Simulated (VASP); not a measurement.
# Si3Ge2 (P6/mmm) in VASP: further runs

Runs on Si3Ge2. Level: PBE. Tasks: single point, relaxation of cell and atoms.

Everything below comes from runs of VASP 6.6.1. Logs are shortened: lines on timing, memory, paths and dates and some standing lists are left out, and cuts for length are marked.

**1. The cell of the first run**

The structure is hexagonal, space group P6/mmm (No. 191). Conventional cell: a = 2.746 Å, b = 2.746 Å, c = 12.891 Å, α = 90.00°, β = 90.00°, γ = 120.00°. Si (site symmetry 6mm) has 7 Si at 2.58 to 2.75 Å and 1 Ge at 2.58 Å within 3.4 Å. Within 3.4 Å of Si (site symmetry 6/mmm) lie 8 Si at 2.58 to 2.75 Å. Within 3.4 Å of Ge (site symmetry 6mm) lie 7 Ge at 2.58 to 2.75 Å and 1 Si at 2.58 Å.

**2. Single point, PBE**

The input, INCAR:

```
  PREC = Accurate
  ENCUT = 520
  EDIFF = 1E-6
  ISMEAR = 0
  SIGMA = 0.1
  LREAL = False
  LASPH = True
  NELM = 60
  ALGO = Normal
  ISIF = 2
  LWAVE = False
  LCHARG = False
  GGA = PE
  NBANDS = 28
```

The input, KPOINTS:

```
regular mesh
0
Gamma
  6 6 2
```

The input, POSCAR:

```
Si3Ge2
1.0
    2.7455673400      0.0000000000      0.0000000000
   -1.3727836700      2.3777310700      0.0000000000
    0.0000000000      0.0000000000     12.8912367000
Si Ge
3 2
Direct
    0.0000000000      0.0000000000      0.8000000000
    0.0000000000      0.0000000000      0.0000000000
    0.0000000000      0.0000000000      0.2000000000
    0.0000000000      0.0000000000      0.4000000000
    0.0000000000      0.0000000000      0.6000000000
```

Potentials or basis: VASP PAW PBE potentials, release 64 (Si, Ge_d).

Run with:

```sh
cat potpaw_PBE.64/Si/POTCAR potpaw_PBE.64/Ge_d/POTCAR > POTCAR
mpirun -np 1 vasp_std > vasp.out
```

OUTCAR:

```text
PREC = Accurate
   ENCUT = 520
   EDIFF = 1E-6
   ISMEAR = 0
   LREAL = False
   LASPH = True
   NELM = 60
   ISIF = 2
   GGA = PE

 ion  position               nearest neighbor table
   1  0.000  0.000  0.800-   5 2.58   2 2.58
   2  0.000  0.000  0.000-   1 2.58   3 2.58
   3  0.000  0.000  0.200-   4 2.58   2 2.58
   4  0.000  0.000  0.400-   3 2.58   5 2.58
   5  0.000  0.000  0.600-   1 2.58   4 2.58

  LATTYP: Found a hexagonal cell.
 ALAT       =     2.7455673400
 C/A-ratio  =     4.6952906644

  Lattice vectors:

 A1 = (   2.7455673400,   0.0000000000,   0.0000000000)
 A2 = (  -1.3727836700,   2.3777310700,   0.0000000000)
 A3 = (   0.0000000000,   0.0000000000,  12.8912367000)

Analysis of symmetry for initial positions (statically):
=====================================================================
 Subroutine PRICEL returns:
 Original cell was already a primitive cell.

 Routine SETGRP: Setting up the symmetry group for a
 hexagonal supercell.

 Subroutine GETGRP returns: Found 24 space group operations
 (whereof 24 operations were pure point group operations)
 out of a pool of 24 trial point group operations.

The static configuration has the point symmetry D_6h.

Analysis of symmetry for dynamics (positions and initial velocities):
=====================================================================
 Subroutine PRICEL returns:
 Original cell was already a primitive cell.

 Routine SETGRP: Setting up the symmetry group for a
 hexagonal supercell.

 Subroutine GETGRP returns: Found 24 space group operations
 (whereof 24 operations were pure point group operations)
 out of a pool of 24 trial point group operations.

The dynamic configuration has the point symmetry D_6h.

 Subroutine INISYM returns: Found 24 space group operations
 (whereof 24 operations are pure point group operations),
 and found     1 'primitive' translations

----------------------------------------------------------------------------------------

                                     Primitive cell

  volume of cell :      84.1568

  direct lattice vectors                    reciprocal lattice vectors
     2.745567340  0.000000000  0.000000000     0.364223447  0.210284505  0.000000000
    -1.372783670  2.377731070  0.000000000     0.000000000  0.420569009  0.000000000
     0.000000000  0.000000000 12.891236700     0.000000000  0.000000000  0.077572077

  length of vectors
     2.745567340  2.745567345 12.891236700     0.420569010  0.420569009  0.077572077

  position of ions in fractional coordinates (direct lattice)
     0.000000000  0.000000000  0.800000000
     0.000000000  0.000000000  0.000000000
     0.000000000  0.000000000  0.200000000
     0.000000000  0.000000000  0.400000000
     0.000000000  0.000000000  0.600000000

  ion indices of the primitive-cell ions
   primitive index   ion index
                 1           1
                 2           2
                 3           3
                 4           4
                 5           5

----------------------------------------------------------------------------------------

 KPOINTS: regular mesh

Automatic generation of k-mesh.
 Grid dimensions read from file:
 generate k-points for:    6    6    2

 Generating k-lattice:

  Cartesian coordinates                     Fractional coordinates (reciprocal lattice)
     0.060703908  0.035047417  0.000000000     0.166666667 -0.000000000  0.000000000
     0.000000000  0.070094835  0.000000000     0.000000000  0.166666667  0.000000000
     0.000000000  0.000000000  0.038786038     0.000000000  0.000000000  0.500000000

  Length of vectors
     0.070094835  0.070094835  0.038786038

  Shift w.r.t. Gamma in fractional coordinates (k-lattice)
     0.000000000  0.000000000  0.000000000

 Subroutine IBZKPT returns following result:
 ===========================================

 Found     14 irreducible k-points:

 Following reciprocal coordinates:
            Coordinates               Weight
  0.000000  0.000000  0.000000      1.000000
  0.166667 -0.000000  0.000000      6.000000
  0.333333  0.000000  0.000000      6.000000
  0.500000 -0.000000  0.000000      3.000000
  0.166667  0.166667  0.000000      6.000000
  0.333333  0.166667  0.000000     12.000000
  0.333333  0.333333  0.000000      2.000000
  0.000000  0.000000  0.500000      1.000000
  0.166667 -0.000000  0.500000      6.000000
  0.333333  0.000000  0.500000      6.000000
  0.500000 -0.000000  0.500000      3.000000
  0.166667  0.166667  0.500000      6.000000
  0.333333  0.166667  0.500000     12.000000
  0.333333  0.333333  0.500000      2.000000
   k-points           NKPTS =     14   k-points in BZ     NKDIM =     14   number of bands    NBANDS=     28
   number of dos      NEDOS =    301   number of ions     NIONS =      5
   total plane-waves  NPLWV =  38400
   dimension x,y,z NGX =    20 NGY =   20 NGZ =   96
   dimension x,y,z NGXF=    40 NGYF=   40 NGZF=  192
   ions per type =               3   2
   NGX,Y,Z   is equivalent  to a cutoff of  12.11, 12.11, 12.38 a.u.
   NGXF,Y,Z  is equivalent  to a cutoff of  24.22, 24.22, 24.76 a.u.
 SYSTEM =  unknown system
   PREC   = accura    normal or accurate (medium, high low for compatibility)
   ISTART =      0    job   : 0-new  1-cont  2-samecut
   ICHARG =      2    charge: 1-file 2-atom 10-const
   ISPIN  =      1    spin polarized calculation?
   LNONCOLLINEAR =      F non collinear calculations
   LSORBIT =      F    spin-orbit coupling
   LASPH  =      T    aspherical Exc in radial PAW
   ENCUT  =  520.0 eV  38.22 Ry    6.18 a.u.   5.10  5.10 23.97*2*pi/ulx,y,z
   NELM   =     60;   NELMIN=  2; NELMDL= -5     # of ELM steps
   EDIFF  = 0.1E-05   stopping-criterion for ELM
   LREAL  =      F    real-space projection
[... 7 lines left out ...]
   TEBEG  =    0.0;   TEEND  =   0.0 temperature during run
   PSTRESS=    0.0 pullay stress
   NELECT =      40.0000    total number of electrons
   NUPDOWN=      -1.0000    fix difference up-down
   EMIN   =  10.00;   EMAX   =-10.00  energy-range for DOS
   EFERMI =   0.00;   METHOD = LEGACY
   ISMEAR =     0;   SIGMA  =   0.10  broadening in eV -4-tet -1-fermi 0-gaus
   EFERMI_NEDOS =   21; number of points for ismear=-14 and -15
   IALGO  =     38    algorithm
   IMIX   =      4    mixing-type and parameters
     AMIX     =   0.40;   BMIX     =  1.00
     AMIX_MAG =   1.60;   BMIX_MAG =  1.00
  volume/ion in A,a.u.               =      16.83       113.58
  Fermi-wavevector in a.u.,A,eV,Ry     =   1.277610  2.414333 22.208623  1.632288
  Thomas-Fermi vector in A             =   2.410200
   LORBIT       =      0    0 simple, 1 ext, 2 COOP (PROOUT), +10 PAW based schemes
   GGA     = PE    functional components
   LHFCALC =     F    Hartree Fock is set to
   AEXX    =    0.0000 exact exchange contribution
   IVDW    =     0    specifies the selected vdW correction
   LEPSILON=     F    determine dielectric tensor
   LRPA    =     F    only Hartree local field effects (RPA)
 non-spin polarized calculation
 Gauss-broadening in eV      SIGMA  =   0.10
  energy-cutoff  :      520.00
  volume of cell :       84.16
 maximum number of plane-waves:      2283
   NGX = 11   NGY = 11   NGZ = 47

 number of electron      39.9999973 magnetization

 Free energy of the ion-electron system (eV)
  ---------------------------------------------------
  ext. energy  EPLUGINS =         0.00000000
  ---------------------------------------------------
  free energy    TOTEN  =       -23.44638708 eV

  energy without entropy =      -23.43732690  energy(sigma->0) =      -23.44185699

 E-fermi :   8.2019     XC(G=0): -11.0326

 val. band max:        8.1429499345   @ k =   0.3333   0.1667   0.0000
 cond. band min:       8.3257464854   @ k =   0.3333   0.1667   0.0000
 fundamental gap:      0.1827965508
 Fermi energy:         8.2019286619

 k-point     1 :       0.0000    0.0000    0.0000
  band No.  band energies     occupation
      1     -16.7984      2.00000
      2     -16.7408      2.00000
      3     -16.7408      2.00000
      4     -16.7331      2.00000
      5     -16.7331      2.00000
      6     -16.6594      2.00000
[... 20 lines left out ...]
     27      17.9281      0.00000
     28      19.5162      0.00000

 k-point     2 :       0.1667   -0.0000    0.0000
  band No.  band energies     occupation
      1     -16.7828      2.00000
      2     -16.7466      2.00000
      3     -16.7400      2.00000
      4     -16.6961      2.00000
      5     -16.6893      2.00000
      6     -16.6369      2.00000
[... 20 lines left out ...]
     27      15.8363      0.00000
     28      15.9775      0.00000

 k-point     3 :       0.3333    0.0000    0.0000
  band No.  band energies     occupation
      1     -16.8081      2.00000
      2     -16.7816      2.00000
      3     -16.6937      2.00000
      4     -16.6855      2.00000
      5     -16.6266      2.00000
      6     -16.6258      2.00000
[... 20 lines left out ...]
     27      13.9780      0.00000
     28      14.3649      0.00000

 k-point     4 :       0.5000   -0.0000    0.0000
  band No.  band energies     occupation
      1     -16.8260      2.00000
      2     -16.8003      2.00000
      3     -16.7213      2.00000
      4     -16.6547      2.00000
      5     -16.6477      2.00000
      6     -16.6328      2.00000
[... 268 lines left out ...]
     27      13.2235      0.00000
     28      13.7278      0.00000

 k-point    13 :       0.3333    0.1667    0.5000
  band No.  band energies     occupation
      1     -16.7721      2.00000
      2     -16.7491      2.00000
      3     -16.7065      2.00000
      4     -16.6766      2.00000
      5     -16.6474      2.00000
      6     -16.6363      2.00000
[... 20 lines left out ...]
     27      11.0607      0.00000
     28      11.8354      0.00000

 k-point    14 :       0.3333    0.3333    0.5000
  band No.  band energies     occupation
      1     -16.6868      2.00000
      2     -16.6868      2.00000
      3     -16.6816      2.00000
      4     -16.6654      2.00000
      5     -16.6654      2.00000
      6     -16.6592      2.00000
[... 20 lines left out ...]
     27      11.9829      0.00000
     28      12.0982      0.00000

------------------------ aborting loop because EDIFF is reached ----------------------------------------

  FORCE on cell =-STRESS in cart. coord.  units (eV):
  Direction    XX          YY          ZZ          XY          YZ          ZX
  --------------------------------------------------------------------------------------
  -------------------------------------------------------------------------------------
  Total       -1.8156077     -1.8156077      6.8473275      0.0000000     -0.0000000     -0.0000000
  in kB      -34.5655277    -34.5655279    130.3593739      0.0000000     -0.0000000     -0.0000000
  external PRESSURE =      20.4094394 kB  Pullay stress =       0.0000000 kB

 VOLUME and BASIS-vectors are now :
 -----------------------------------------------------------------------------
  energy-cutoff  :      520.00
  volume of cell :       84.16
      direct lattice vectors                 reciprocal lattice vectors
     2.745567340  0.000000000  0.000000000     0.364223447  0.210284505  0.000000000
    -1.372783670  2.377731070  0.000000000     0.000000000  0.420569009  0.000000000
     0.000000000  0.000000000 12.891236700     0.000000000  0.000000000  0.077572077

 POSITION                                       TOTAL-FORCE (eV/Angst)
 -----------------------------------------------------------------------------------
      0.00000      0.00000     10.31299         0.000000     -0.000000      0.416291
      0.00000      0.00000      0.00000         0.000000      0.000000      0.000000
      0.00000      0.00000      2.57825         0.000000      0.000000     -0.416291
      0.00000      0.00000      5.15649         0.000000     -0.000000     -0.546782
      0.00000      0.00000      7.73474        -0.000000      0.000000      0.546782
 -----------------------------------------------------------------------------------
    total drift:                               -0.000000      0.000000      0.000000

  FREE ENERGIE OF THE ION-ELECTRON SYSTEM (eV)
  ---------------------------------------------------
  free  energy   TOTEN  =       -23.4463870806 eV

  energy  without entropy=      -23.4373269019  energy(sigma->0) =      -23.44185699
```

Run time: 70 s. Hardware: 1 thread of Intel Xeon 8259CL, shared host; peak memory 0.19 GiB.

What came out:

```yaml
Free_energy: -23.4464 eV
Pressure: 2.0 GPa
Largest_force: 0.547 eV/Å
Band_gap_on_the_k_mesh: zero (bands 20 and 21 overlap by 9.82 eV)
```

Forces in eV/Å, atoms in the order of the input:
```
Si   0.000  0.000  0.416
Si   0.000  0.000  0.000
Si   0.000  0.000 -0.416
Ge   0.000  0.000 -0.547
Ge   0.000  0.000  0.547
```

Caveat: the k points lie up to 0.44 Å⁻¹ apart, too coarse for converged energies and pressures of a metal.

**3. Single point, PBE**

This run uses another cell than the first one, of 17.17 Å³/atom.

The input, INCAR:

```
ALGO     = Normal         # electronic algorithm
EDIFF    = 1E-6           # SCF threshold, eV
ENCUT    = 520            # plane-wave cutoff, eV
GGA      = PE             # functional
ISIF     = 2              # what is computed and relaxed
ISMEAR   = 0              # smearing method
LASPH    = T              # aspherical terms in the spheres
LCHARG   = T              # write CHGCAR
LELF     = T              # ELF
LREAL    = F              # projectors in reciprocal space
LVHAR    = T            
LWAVE    = F              # write WAVECAR
NBANDS   = 28             # bands
NELM     = 100            # most SCF steps
PREC     = Accurate       # precision mode
SIGMA    = 0.1            # smearing width, eV
```

The input, KPOINTS:

```
k-points
0
Gamma
  6 6 2
```

The input, POSCAR:

```
Si3Ge2
1.0
    2.7158932959      0.0000000000      0.0000000000
   -1.3579466479      2.3520325882      0.0000000000
    0.0000000000      0.0000000000     13.4406973839
Si Ge
3 2
Direct
    0.0000000000      0.0000000000      0.8057554535
    0.0000000000      0.0000000000      0.0000000000
    0.0000000000      0.0000000000      0.1942445465
    0.0000000000      0.0000000000      0.3953850563
    0.0000000000      0.0000000000      0.6046149437
```

Potentials or basis: VASP PAW PBE potentials, release 64 (Si, Ge_d).

Run with:

```sh
cat potpaw_PBE.64/Si/POTCAR potpaw_PBE.64/Ge_d/POTCAR > POTCAR
mpirun -np 1 vasp_std > vasp.out
```

Run time: 59 s. Hardware: 1 thread of Intel Xeon 8259CL, shared host; peak memory 0.2 GiB.

Results (log left out):

* Free energy: -23.6515 eV
* Pressure: 0.0 GPa
* Largest force: 0.006 eV/Å
* Band gap on the k mesh: zero (bands 20 and 21 overlap by 7.96 eV)

Forces on the atoms (eV/Å):
```
Si   0.000  0.000 -0.005
Si   0.000  0.000  0.000
Si   0.000  0.000  0.005
Ge   0.000  0.000 -0.006
Ge   0.000  0.000  0.006
```

Stress tensor (GPa, compression positive):
```
-0.06  0.00  0.00
 0.00 -0.06  0.00
 0.00  0.00  0.08
```

Levels at points of the mesh, in eV from the Fermi level:
| k point | band 16 | band 17 | band 18 | band 19 | band 20 | band 21 | band 22 | band 23 | band 24 | band 25 |
| --- | --- | --- | --- | --- | --- | --- | --- | --- | --- | --- |
| (0.00, 0.00, 0.00) | -5.46 | -5.26 | -0.29 | -0.15 | 5.56 | 7.51 | 9.41 | 9.41 | 10.12 | 10.12 |
| (0.50, 0.00, 0.00) | -5.43 | -4.78 | -4.05 | -3.86 | -3.58 | -0.48 | -0.04 | 2.71 | 3.65 | 4.54 |
| (0.00, 0.00, 0.50) | -6.52 | -3.04 | -3.02 | 2.59 | 3.28 | 9.43 | 9.43 | 9.55 | 9.99 | 9.99 |
| (0.50, 0.00, 0.50) | -5.61 | -4.69 | -4.59 | -3.23 | -3.22 | -1.76 | 2.05 | 2.11 | 2.23 | 4.82 |

Caveat: the k points lie up to 0.45 Å⁻¹ apart, too coarse for converged energies and pressures of a metal.

(Continued in part 2 of 2.)

The «fundamental gap» in VASP's log is the distance between the sampled levels on either side of the Fermi energy, which even a metal has on a finite mesh.
